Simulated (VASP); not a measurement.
# MgTe (P6_3mc) in VASP: a series of runs, part 2 of 2

VASP 6.6.1.

## (4) Dielectric tensor, r2SCAN

This run uses another cell than the first one, of 33.82 Å³/atom.

The input, INCAR:

```
PREC = Accurate ; ENCUT = 580
EDIFF = 1E-8 ; ISMEAR = 0
SIGMA = 0.01 ; LREAL = False
LASPH = True ; NELM = 120
ALGO = Normal ; ISIF = 2
LWAVE = False ; LCHARG = False
METAGGA = R2SCAN ; LMIXTAU = True
LCALCEPS = True ; GGA_COMPAT = False
```

The input, KPOINTS:

```
Automatic mesh
0
Gamma
  6 6 4
```

The input, POSCAR:

```
MgTe
1.0
    4.5776356459      0.0000000000      0.0000000000
   -2.2888178230      3.9643487586      0.0000000000
    0.0000000000      0.0000000000      7.4550892595
Mg Te
2 2
Direct
    0.3333333333      0.6666666667     -0.0006080519
    0.6666666667      0.3333333333      0.4993919481
    0.3333333333      0.6666666667      0.3756080519
    0.6666666667      0.3333333333      0.8756080519
```

Potentials or basis: VASP PAW PBE potentials, release 64 (Mg, Te).

Launch:

```bash
> cat potpaw_PBE.64/Mg/POTCAR potpaw_PBE.64/Te/POTCAR > POTCAR
> mpirun -np 1 vasp_std > vasp.out
```

OUTCAR:

```text
PREC = Accurate
   ENCUT = 580
   EDIFF = 1E-8
   ISMEAR = 0
   LREAL = False
   LASPH = True
   NELM = 120
   ISIF = 2
   METAGGA = R2SCAN

 ion  position               nearest neighbor table
   1  0.333  0.667  0.999-   4 2.80   4 2.80   4 2.80   3 2.80
   2  0.667  0.333  0.499-   3 2.80   3 2.80   3 2.80   4 2.80
   3  0.333  0.667  0.376-   2 2.80   2 2.80   2 2.80   1 2.80
   4  0.667  0.333  0.876-   1 2.80   1 2.80   1 2.80   2 2.80

  LATTYP: Found a hexagonal cell.
 ALAT       =     4.5776356459
 C/A-ratio  =     1.6285894807

  Lattice vectors:

 A1 = (   4.5776356459,   0.0000000000,   0.0000000000)
 A2 = (  -2.2888178230,   3.9643487586,   0.0000000000)
 A3 = (   0.0000000000,   0.0000000000,   7.4550892595)

Analysis of symmetry for initial positions (statically):
=====================================================================
 Subroutine PRICEL returns:
 Original cell was already a primitive cell.

 Routine SETGRP: Setting up the symmetry group for a
 hexagonal supercell.

[... 565 lines left out ...]
  y    -0.00000     0.00000     0.00000    -0.00000     0.21620    -0.00000
  z     0.21445     0.21445    -0.41775    -0.00000     0.00000     0.00000

 BORN EFFECTIVE CHARGES (including local field effects) (in |e|, cummulative output)
 ---------------------------------------------------------------------------------
 ion    1
    1     1.88918    -0.00000     0.00000
    2    -0.00000     1.88918    -0.00000
    3    -0.00000    -0.00000     1.96746
 ion    2
    1     1.88918    -0.00000     0.00000
    2    -0.00000     1.88918     0.00000
    3     0.00000     0.00000     1.96746
 ion    3
    1    -1.88918     0.00000     0.00000
    2     0.00000    -1.88918     0.00000
    3    -0.00000    -0.00000    -1.96746
 ion    4
    1    -1.88918     0.00000     0.00000
    2     0.00000    -1.88918     0.00000
    3     0.00000     0.00000    -1.96746

  FORCE on cell =-STRESS in cart. coord.  units (eV):
  Direction    XX          YY          ZZ          XY          YZ          ZX
  --------------------------------------------------------------------------------------
  -------------------------------------------------------------------------------------
  Total       -0.0897512     -0.0897512     -0.0793891      0.0000000      0.0000000      0.0000000
  in kB       -1.0628819     -1.0628819     -0.9401684      0.0000000      0.0000000      0.0000000
  external PRESSURE =      -1.0219774 kB  Pullay stress =       0.0000000 kB

 VOLUME and BASIS-vectors are now :
 -----------------------------------------------------------------------------
  energy-cutoff  :      580.00
  volume of cell :      135.29
      direct lattice vectors                 reciprocal lattice vectors
     4.577635646  0.000000000  0.000000000     0.218453385  0.126124120  0.000000000
    -2.288817823  3.964348759  0.000000000     0.000000000  0.252248241  0.000000000
     0.000000000  0.000000000  7.455089260     0.000000000  0.000000000  0.134136556

 POSITION                                       TOTAL-FORCE (eV/Angst)
 -----------------------------------------------------------------------------------
     -0.00000      2.64290      7.45056        -0.000000      0.000000      0.000370
      2.28882      1.32145      3.72301         0.000000     -0.000000      0.000370
     -0.00000      2.64290      2.80019         0.000000      0.000000     -0.000370
      2.28882      1.32145      6.52774         0.000000      0.000000     -0.000370
 -----------------------------------------------------------------------------------
    total drift:                               -0.000000      0.000000      0.000738

  FREE ENERGIE OF THE ION-ELECTRON SYSTEM (eV)
  ---------------------------------------------------
  free  energy   TOTEN  =       -63.3607989282 eV

  energy  without entropy=      -63.3607989282  energy(sigma->0) =      -63.36079893
```

stdout:

```text
POSCAR found type information on POSCAR MgTe
 POSCAR found :  2 types and       4 ions
 scaLAPACK will be used
 -----------------------------------------------------------------------------
|                                                                             |
|                                                                             |
[... 110 lines left out ...]
 p_tot=(  0.569E-08  0.165E-08  0.186E+02 )
dp_tot=( -0.125E-07  0.222E-07  0.298E-01 )  diag[e(oo)]=(    ---      ---    4.98607 )
 p_tot=(  0.576E-08  0.161E-08  0.186E+02 )
dp_tot=( -0.125E-07  0.221E-07  0.298E-01 )  diag[e(oo)]=(    ---      ---    4.98953 )
 final diagonalization full
 p_tot=(  0.575E-08  0.164E-08  0.186E+02 )
dp_tot=( -0.125E-07  0.222E-07  0.299E-01 )  diag[e(oo)]=(    ---      ---    4.99298 )
```

Wall time 30 min (1 thread of Intel Xeon 6975P-C (Granite Rapids), shared host); peak memory 0.8 GiB.

Results:

| Quantity | Value |
| --- | --- |
| Band gap on the k mesh | 3.14 eV |
| Electronic dielectric tensor (diagonal) | 4.88, 4.88, 4.99 |
| Born charges (mean of the diagonal) | Mg +1.92; Te -1.92 e |

Electronic dielectric tensor:
```
4.88 0.00 0.00
0.00 4.88 0.00
0.00 0.00 4.99
```

Born effective charge tensors (e):
atom 1, Mg
```
1.89 0.00 0.00
0.00 1.89 0.00
0.00 0.00 1.97
```
atom 2, Mg
```
1.89 0.00 0.00
0.00 1.89 0.00
0.00 0.00 1.97
```
atom 3, Te
```
-1.89  0.00  0.00
 0.00 -1.89  0.00
 0.00  0.00 -1.97
```
atom 4, Te
```
-1.89  0.00  0.00
 0.00 -1.89  0.00
 0.00  0.00 -1.97
```

Dipole moments of the cell (e·Å, modulo the quantum; the electronic one includes what the last applied field induces): ionic 0.000, 0.000, 18.674; electronic 0.000, 0.000, -0.073

Caveat: the structure was generated, so it needn't be the stable form of MgTe; the PAW data sets were made with another functional, which shifts forces and pressure a little; spin-orbit coupling is left out, which moves the levels of the heavy elements.

## (5) Overview

```tsv
cell	gap on the mesh (eV)
a = 4.761, b = 4.761, c = 7.209 Å, angles 90.0, 90.0, 120.0°, 4 atoms, atomic positions A	2.66
a = 4.715, b = 4.715, c = 7.276 Å, angles 90.0, 90.0, 120.0°, 4 atoms, atomic positions B	2.78
a = 4.578, b = 4.578, c = 7.455 Å, angles 90.0, 90.0, 120.0°, 4 atoms, atomic positions C	3.14
```

Alike in all rows: task dielectric tensor; level r2SCAN; potentials or basis VASP PAW PBE potentials, release 64 (Mg, Te); no spin polarisation; k mesh 6 × 6 × 4; cutoff (eV) 580; smearing gaussian 0.01 eV.

Caveats: the structure was generated, so it needn't be the stable form of MgTe; the PAW data sets were made with another functional, which shifts forces and pressure a little; spin-orbit coupling is left out, which moves the levels of the heavy elements.

Total energies depend on the potentials used, so only differences within one code and one set of settings carry meaning.

Follow-up:

There is a warning in the output of one of the VASP runs behind these results (MgTe, r2SCAN, 6×6×4 mesh; its input isn't in this part, but step 5 uses its results):

```
One or more components of EFIELD_PEAD are too large for comfort. In
all probability, you are too near to the onset of Zener tunneling.
Possible SOLUTIONS:
) Choose a smaller electric field.
) Use a less dense grid of k-points.
```

The finite field is too strong for this gap and k mesh. Near the onset of Zener tunnelling the polarised state is no longer stable, and the response needn't be linear. A weaker field also needs a tight EDIFF, as the signal shrinks with it.

The run was repeated with this line in the INCAR, all else as before:

```
EFIELD_PEAD = 0.002 0.002 0.002
```

The warning no longer appears.

|  | first run | second run |
| --- | --- | --- |
| largest Born charge in size, mean of the diagonal (e) | 1.98 | 2.01 |

With the change the largest Born charge rises by 0.03 e. The weaker field's signal is nearer the noise of the electronic convergence, so the difference is a guide to the uncertainty rather than a correction.

Both runs used VASP 6.6.1, the later one in a build with local bug fixes that don't change this comparison. The second took 55 min on one core of an Intel Xeon Platinum 8375C, on a shared host.
